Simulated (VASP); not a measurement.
# BaNd (Fm-3m) in VASP: further runs

Runs on BaNd. Level: PBE. Tasks: relaxation of cell and atoms, single point.

Everything below comes from runs of VASP 6.6.1. Logs are shortened: lines on timing, memory, paths and dates and some standing lists are left out, and cuts for length are marked.

### Step 1. The cell of the first run

It takes space group Fm-3m (No. 225, cubic). The conventional cell has a = 6.564 Å, b = 6.564 Å, c = 6.564 Å, α = 90.00°, β = 90.00°, γ = 90.00°. Within 4.3 Å of Ba (site symmetry m-3m) lie 6 Nd at 3.28 Å. Nd (site symmetry m-3m) has 6 Ba at 3.28 Å within 4.3 Å.

The cell was generated, and may not be a known phase.

### Step 2. Relaxation of cell and atoms, PBE

Contents of INCAR:

```
PREC = Accurate
ENCUT = 500
EDIFF = 1E-7
ISMEAR = 0
SIGMA = 0.1
LREAL = F
LASPH = T
NELM = 200
ALGO = Normal
ISIF = 3
LWAVE = F
LCHARG = F
GGA = PE
IBRION = 2
NSW = 90
EDIFFG = -0.04
GGA_COMPAT = F
NELMIN = 4
LMAXMIX = 6
```

Contents of KPOINTS:

```
regular mesh
0
Gamma
  4 4 4
```

Contents of POSCAR:

```
BaNd
1.0
    0.0000000000      3.2822270700      3.2822270700
    3.2822270700      0.0000000000      3.2822270700
    3.2822270700      3.2822270700      0.0000000000
Ba Nd
1 1
Direct
    0.5000000000      0.5000000000      0.5000000000
    0.0000000000      0.0000000000      0.0000000000
```

Potentials or basis: VASP PAW PBE potentials, release 64 (Ba_sv, Nd_3), 4f in core.

Started as:

```console
> cat potpaw_PBE.64/Ba_sv/POTCAR potpaw_PBE.64/Nd_3/POTCAR > POTCAR
> mpirun -np 1 vasp_std > vasp.out
```

OUTCAR:

```text
PREC = Accurate
   ENCUT = 500
   EDIFF = 1E-7
   ISMEAR = 0
   LREAL = F
   LASPH = T
   NELM = 200
   ISIF = 3
   GGA = PE
   IBRION = 2
   NSW = 90
   EDIFFG = -0.04
   NELMIN = 4

 ion  position               nearest neighbor table
   1  0.500  0.500  0.500-   2 3.28   2 3.28   2 3.28   2 3.28   2 3.28   2 3.28
   2  0.000  0.000  0.000-   1 3.28   1 3.28   1 3.28   1 3.28   1 3.28   1 3.28

  LATTYP: Found a face centered cubic cell.
 ALAT       =     6.5644541400

  Lattice vectors:

 A1 = (   0.0000000000,   3.2822270700,   3.2822270700)
 A2 = (   3.2822270700,   0.0000000000,   3.2822270700)
 A3 = (   3.2822270700,   3.2822270700,   0.0000000000)

Analysis of symmetry for initial positions (statically):
=====================================================================
 Subroutine PRICEL returns:
 Original cell was already a primitive cell.

 Routine SETGRP: Setting up the symmetry group for a
 face centered cubic supercell.

 Subroutine GETGRP returns: Found 48 space group operations
 (whereof 48 operations were pure point group operations)
 out of a pool of 48 trial point group operations.

The static configuration has the point symmetry O_h .

Analysis of symmetry for dynamics (positions and initial velocities):
=====================================================================
 Subroutine PRICEL returns:
 Original cell was already a primitive cell.

 Routine SETGRP: Setting up the symmetry group for a
 face centered cubic supercell.

 Subroutine GETGRP returns: Found 48 space group operations
 (whereof 48 operations were pure point group operations)
 out of a pool of 48 trial point group operations.

The dynamic configuration has the point symmetry O_h .

 Subroutine INISYM returns: Found 48 space group operations
 (whereof 48 operations are pure point group operations),
 and found     1 'primitive' translations

----------------------------------------------------------------------------------------

                                     Primitive cell

  volume of cell :      70.7190

  direct lattice vectors                    reciprocal lattice vectors
     0.000000000  3.282227070  3.282227070    -0.152335591  0.152335591  0.152335591
     3.282227070  0.000000000  3.282227070     0.152335591 -0.152335591  0.152335591
     3.282227070  3.282227070  0.000000000     0.152335591  0.152335591 -0.152335591

  length of vectors
     4.641770037  4.641770037  4.641770037     0.263852983  0.263852983  0.263852983

  position of ions in fractional coordinates (direct lattice)
     0.500000000  0.500000000  0.500000000
     0.000000000  0.000000000  0.000000000

  ion indices of the primitive-cell ions
   primitive index   ion index
                 1           1
                 2           2

----------------------------------------------------------------------------------------

 KPOINTS: regular mesh

Automatic generation of k-mesh.
 Grid dimensions read from file:
 generate k-points for:    4    4    4

 Generating k-lattice:

  Cartesian coordinates                     Fractional coordinates (reciprocal lattice)
    -0.038083898  0.038083898  0.038083898     0.250000000  0.000000000  0.000000000
     0.038083898 -0.038083898  0.038083898     0.000000000  0.250000000  0.000000000
     0.038083898  0.038083898 -0.038083898     0.000000000  0.000000000  0.250000000

  Length of vectors
     0.065963246  0.065963246  0.065963246

  Shift w.r.t. Gamma in fractional coordinates (k-lattice)
     0.000000000  0.000000000  0.000000000

 Subroutine IBZKPT returns following result:
 ===========================================

 Found      8 irreducible k-points:

 Following reciprocal coordinates:
            Coordinates               Weight
  0.000000  0.000000  0.000000      1.000000
  0.250000  0.000000  0.000000      8.000000
  0.500000  0.000000  0.000000      4.000000
  0.250000  0.250000  0.000000      6.000000
  0.500000  0.250000  0.000000     24.000000
 -0.250000  0.250000  0.000000     12.000000
  0.500000  0.500000  0.000000      3.000000
 -0.250000  0.500000  0.250000      6.000000
   k-points           NKPTS =      8   k-points in BZ     NKDIM =      8   number of bands    NBANDS=     14
   number of dos      NEDOS =    301   number of ions     NIONS =      2
   total plane-waves  NPLWV =  46656
   dimension x,y,z NGX =    36 NGY =   36 NGZ =   36
   dimension x,y,z NGXF=    72 NGYF=   72 NGZF=   72
   ions per type =               1   1
   NGX,Y,Z   is equivalent  to a cutoff of  12.89, 12.89, 12.89 a.u.
   NGXF,Y,Z  is equivalent  to a cutoff of  25.79, 25.79, 25.79 a.u.
 SYSTEM =  unknown system
   PREC   = accura    normal or accurate (medium, high low for compatibility)
   ISTART =      0    job   : 0-new  1-cont  2-samecut
   ICHARG =      2    charge: 1-file 2-atom 10-const
   ISPIN  =      1    spin polarized calculation?
   LNONCOLLINEAR =      F non collinear calculations
   LSORBIT =      F    spin-orbit coupling
   LASPH  =      T    aspherical Exc in radial PAW
   ENCUT  =  500.0 eV  36.75 Ry    6.06 a.u.   8.46  8.46  8.46*2*pi/ulx,y,z
   NELM   =    200;   NELMIN=  4; NELMDL= -5     # of ELM steps
   EDIFF  = 0.1E-06   stopping-criterion for ELM
   LREAL  =      F    real-space projection
   EDIFFG = -.4E-01   stopping-criterion for IOM
   NSW    =     90    number of steps for IOM
   IBRION =      2    ionic relax: 0-MD 1-quasi-New 2-CG
   NFREE  =      1    steps in history (QN), initial steepest desc. (CG)
   ISIF   =      3    stress and relaxation
   ISYM   =      2    0-nonsym 1-usesym 2-fastsym
   POTIM  = 0.5000    time-step for ionic-motion
   TEBEG  =    0.0;   TEEND  =   0.0 temperature during run
   PSTRESS=    0.0 pullay stress
   NELECT =      21.0000    total number of electrons
   NUPDOWN=      -1.0000    fix difference up-down
   EMIN   =  10.00;   EMAX   =-10.00  energy-range for DOS
   EFERMI =   0.00;   METHOD = LEGACY
   ISMEAR =     0;   SIGMA  =   0.10  broadening in eV -4-tet -1-fermi 0-gaus
   EFERMI_NEDOS =   21; number of points for ismear=-14 and -15
   IALGO  =     38    algorithm
   IMIX   =      4    mixing-type and parameters
     AMIX     =   0.40;   BMIX     =  1.00
     AMIX_MAG =   1.60;   BMIX_MAG =  1.00
  volume/ion in A,a.u.               =      35.36       238.62
  Fermi-wavevector in a.u.,A,eV,Ry     =   1.092201  2.063961 16.230436  1.192903
  Thomas-Fermi vector in A             =   2.228462
   LORBIT       =      0    0 simple, 1 ext, 2 COOP (PROOUT), +10 PAW based schemes
   GGA     = PE    functional components
   LHFCALC =     F    Hartree Fock is set to
   AEXX    =    0.0000 exact exchange contribution
   IVDW    =     0    specifies the selected vdW correction
   LEPSILON=     F    determine dielectric tensor
   LRPA    =     F    only Hartree local field effects (RPA)
 conjugate gradient relaxation of ions
 non-spin polarized calculation
 Gauss-broadening in eV      SIGMA  =   0.10
  energy-cutoff  :      500.00
  volume of cell :       70.72
 maximum number of plane-waves:      1812
 NGX is ok and might be reduce to    36
   NGX = 17   NGY = 17   NGZ = 17

--------------------------------------- Ionic step        1  -------------------------------------------

 number of electron      21.0000000 magnetization

 Free energy of the ion-electron system (eV)
  ---------------------------------------------------
  ext. energy  EPLUGINS =         0.00000000
  ---------------------------------------------------
  free energy    TOTEN  =        -4.75982693 eV

  energy without entropy =       -4.74452809  energy(sigma->0) =       -4.75217751

 E-fermi :   3.5956     XC(G=0):  -9.5560

 val. band max:        3.5674162963   @ k =   0.5000   0.5000   0.0000
 cond. band min:       3.6433137273   @ k =  -0.2500   0.5000   0.2500
 fundamental gap:      0.0758974311
 Fermi energy:         3.5955834280

 k-point     1 :       0.0000    0.0000    0.0000
  band No.  band energies     occupation
      1     -34.8880      2.00000
      2     -24.3304      2.00000
      3     -16.0863      2.00000
      4     -16.0863      2.00000
      5     -16.0863      2.00000
      6      -9.4817      2.00000
      7      -9.4817      2.00000
      8      -9.4817      2.00000
      9       0.7018      2.00000
     10       2.6030      2.00000
     11       2.6030      2.00000
     12       2.6030      2.00000
     13       2.7001      2.00000
     14       2.7001      2.00000

 k-point     2 :       0.2500    0.0000    0.0000
  band No.  band energies     occupation
      1     -34.8830      2.00000
      2     -24.3390      2.00000
      3     -16.0807      2.00000
      4     -16.0807      2.00000
      5     -16.0781      2.00000
      6      -9.7407      2.00000
      7      -9.6108      2.00000
      8      -9.6108      2.00000
      9       1.8705      2.00000
     10       2.6857      2.00000
[... 198 lines left out ...]
 POSITION                                       TOTAL-FORCE (eV/Angst)
 -----------------------------------------------------------------------------------
      3.58661      3.58661      3.58661         0.000000     -0.000000     -0.000000
      0.00000      0.00000      0.00000         0.000000      0.000000      0.000000
 -----------------------------------------------------------------------------------
    total drift:                                0.000000      0.000000      0.000000

  FREE ENERGIE OF THE ION-ELECTRON SYSTEM (eV)
  ---------------------------------------------------
  free  energy   TOTEN  =        -5.1518791422 eV

  energy  without entropy=       -5.1220755337  energy(sigma->0) =       -5.13697734

--------------------------------------- Ionic step        4  -------------------------------------------

 number of electron      20.9999999 magnetization

 Free energy of the ion-electron system (eV)
  ---------------------------------------------------
  ext. energy  EPLUGINS =         0.00000000
  ---------------------------------------------------
  free energy    TOTEN  =        -5.15405002 eV

  energy without entropy =       -5.12527828  energy(sigma->0) =       -5.13966415

 E-fermi :   2.2853     XC(G=0):  -8.4245

 val. band max:        2.2018476381   @ k =  -0.2500   0.5000   0.2500
 cond. band min:       2.2994011149   @ k =   0.2500   0.0000   0.0000
 fundamental gap:      0.0975534768
 Fermi energy:         2.2852681174

 k-point     1 :       0.0000    0.0000    0.0000
  band No.  band energies     occupation
      1     -36.6667      2.00000
      2     -25.9202      2.00000
      3     -17.7682      2.00000
      4     -17.7682      2.00000
      5     -17.7682      2.00000
      6     -11.1248      2.00000
      7     -11.1248      2.00000
      8     -11.1248      2.00000
      9      -0.7547      2.00000
     10       1.7454      2.00000
     11       1.7454      2.00000
     12       1.7553      2.00000
     13       1.7553      2.00000
     14       1.7553      2.00000

 k-point     2 :       0.2500    0.0000    0.0000
  band No.  band energies     occupation
      1     -36.6659      2.00000
      2     -25.9199      2.00000
      3     -17.7723      2.00000
      4     -17.7678      2.00000
      5     -17.7678      2.00000
      6     -11.2188      2.00000
      7     -11.1627      2.00000
      8     -11.1627      2.00000
      9       0.0931      2.00000
     10       1.7188      2.00000
[... 126 lines left out ...]
 POSITION                                       TOTAL-FORCE (eV/Angst)
 -----------------------------------------------------------------------------------
      3.61401      3.61401      3.61401        -0.000000      0.000000     -0.000000
      3.61401     -0.00000      3.61401         0.000000     -0.000000      0.000000
 -----------------------------------------------------------------------------------
    total drift:                                0.000000      0.000000      0.000000

  FREE ENERGIE OF THE ION-ELECTRON SYSTEM (eV)
  ---------------------------------------------------
  free  energy   TOTEN  =        -5.1540500244 eV

  energy  without entropy=       -5.1252782795  energy(sigma->0) =       -5.13966415

 reached required accuracy - stopping structural energy minimisation
```

Run time: 44 s. Hardware: 1 thread of Intel Xeon Platinum 8488C (Sapphire Rapids), shared host; peak memory 0.21 GiB.

What came out:

| Quantity | Value |
| --- | --- |
| Free energy | -5.1541 eV |
| Relaxed volume | 47.20 Å³/atom |
| Relaxed cell | a = 5.111 Å, b = 5.111 Å, c = 5.111 Å, α = 60.00°, β = 60.00°, γ = 60.00° |
| Space group after relaxing (to 0.1 Å) | Fm-3m (No. 225) |
| Energy gained by relaxing | 197.1 meV/atom |
| Ionic steps | 4 |
| Pressure after relaxing | 0.0 GPa |

The path:
```csv
step,energy change (eV),largest force (eV/Å),pressure (GPa),volume (Å³)
1,0.0000,0.0000,7.05,70.72
2,-0.3730,0.0000,1.08,87.88
3,-0.3921,0.0000,0.33,92.28
4,-0.3942,0.0000,0.00,94.41
```

Final structure:
```yaml
crystal:
  lattice:
    - [0.00000, 3.61401, 3.61401]
    - [3.61401, 0.00000, 3.61401]
    - [3.61401, 3.61401, 0.00000]
  atoms:
    - { symbol: Ba, position: [0.50000, 0.50000, 0.50000] }
    - { symbol: Nd, position: [0.00000, 0.00000, 0.00000] }
```

Levels at points of the mesh, in eV from the Fermi level:
| k point | band 6 | band 7 | band 8 | band 9 | band 10 | band 11 | band 12 | band 13 | band 14 |
| --- | --- | --- | --- | --- | --- | --- | --- | --- | --- |
| (0.00, 0.00, 0.00) | -13.41 | -13.41 | -13.41 | -3.04 | -0.54 | -0.54 | -0.53 | -0.53 | -0.53 |
| (0.50, 0.00, 0.00) | -13.59 | -13.49 | -13.49 | -0.70 | -0.65 | 0.89 | 0.89 | 1.62 | 1.78 |
| (0.50, 0.50, 0.00) | -13.49 | -13.44 | -13.44 | -1.58 | -1.01 | 0.08 | 0.36 | 1.08 | 1.94 |

Caveat: the k points lie up to 0.38 Å⁻¹ apart in the final cell; the volume moved by over 15 % at a fixed basis, so the end points are rough; the highest band isn't always empty, so the run may have too few bands; spin-orbit coupling is left out, which moves the levels of the heavy elements; the 4f electrons are frozen in the core, so they carry no moment and show no levels.

### Step 3. Single point, PBE

This run uses another cell than the first one, of 45.57 Å³/atom.

Contents of INCAR:

```
SYSTEM = BaNd
PREC     = Accurate       ! precision mode
ENCUT    = 500            ! plane-wave cutoff, eV
EDIFF    = 1E-6           ! SCF threshold, eV
ISMEAR   = 0              ! smearing method
SIGMA    = 0.1            ! smearing width, eV
LREAL    = .False.        ! projectors in reciprocal space
LASPH    = .True.         ! aspherical terms in the spheres
NELM     = 200            ! most SCF steps
ALGO     = Normal         ! electronic algorithm
ISIF     = 2              ! what is computed and relaxed
LWAVE    = .False.        ! write WAVECAR
LCHARG   = .True.         ! write CHGCAR
GGA      = PE             ! functional
LELF     = .True.         ! ELF
LVHAR    = .True.       
NBANDS   = 18             ! bands
GGA_COMPAT= .False.      
LMAXMIX  = 6              ! l up to which the mixer works
```

Contents of KPOINTS:

```
Automatic mesh
0
Gamma
  14 14 14
  0 0 0
```

Contents of POSCAR:

```
BaNd
1.0
    0.0000000000      3.5718026122      3.5718026122
    3.5718026122      0.0000000000      3.5718026122
    3.5718026122      3.5718026122      0.0000000000
Ba Nd
1 1
Direct
    0.5000000000      0.5000000000      0.5000000000
    0.0000000000      0.0000000000      0.0000000000
```

Potentials or basis: VASP PAW PBE potentials, release 64 (Ba_sv, Nd_3), 4f in core.

Started as:

```console
> cat potpaw_PBE.64/Ba_sv/POTCAR potpaw_PBE.64/Nd_3/POTCAR > POTCAR
> mpirun -np 1 vasp_std > vasp.out
```

Run time: 3.3 min. Hardware: 1 thread of Intel Xeon Platinum 8488C (Sapphire Rapids), shared host; peak memory 0.35 GiB.

The run converged. Its results:

| Property | Result |
| --- | --- |
| Free energy | -5.1261 eV |
| Pressure | 0.2 GPa |
| Band gap on the k mesh | zero (an odd number of electrons rules out a gap without spin polarisation) |

Levels at points of the mesh, in eV from the Fermi level:
```csv
k point,band 7,band 8,band 9,band 10,band 11,band 12,band 13,band 14
"(0.00, 0.00, 0.00)",-13.37,-13.37,-3.06,-0.59,-0.59,-0.59,-0.59,-0.59
"(0.50, 0.00, 0.00)",-13.46,-13.46,-0.68,-0.65,0.92,0.92,1.65,1.65
"(0.50, 0.50, 0.00)",-13.40,-13.40,-1.69,-0.99,0.06,0.38,1.15,2.00
```

Caveat: spin-orbit coupling is left out, which moves the levels of the heavy elements; the 4f electrons are frozen in the core, so they carry no moment and show no levels. Spin polarisation is off, so any magnetic state and its effect on volume and gap are missing.

(Part 1 of 2 ends here.)

Checking the settings:

There is a warning in the output of one of the VASP runs behind these results (BaNd, PBE, 4×4×4 mesh):

```
Your highest band is occupied at some k-points! Unless you are
performing a calculation for an insulator or semiconductor, without
unoccupied bands, you have included TOO FEW BANDS!! Please increase
the parameter NBANDS in file INCAR to ensure that the highest band
is unoccupied at all k-points. It is always recommended to include
a few unoccupied bands to accelerate the convergence of
molecular-dynamics runs (even for insulators or semiconductors),
since the presence of unoccupied bands improves wavefunction
prediction and helps to suppress 'band-crossings'.
```

With 14 bands the highest one wasn't always empty. A run without an empty band can't tell whether further states should be occupied, and if they should, its results are off.

So the calculation was run again with this line in the INCAR, and nothing else changed:

```
NBANDS = 20
```

The warning no longer appears.

|  | first run | second run |
| --- | --- | --- |
| energy per atom, σ → 0 (eV) | -2.5698 | -2.5698 |
| relaxed volume per atom (Å³) | 47.20 | 47.20 |
| relaxed length of the first cell vector (Å) | 5.111 | 5.111 |

Here the values hardly move, which could only be known by checking.

Both runs used VASP 6.6.1, the later one in a build with local bug fixes. The second took 28 s on one core of an Intel Xeon 6975P-C, on a shared host.
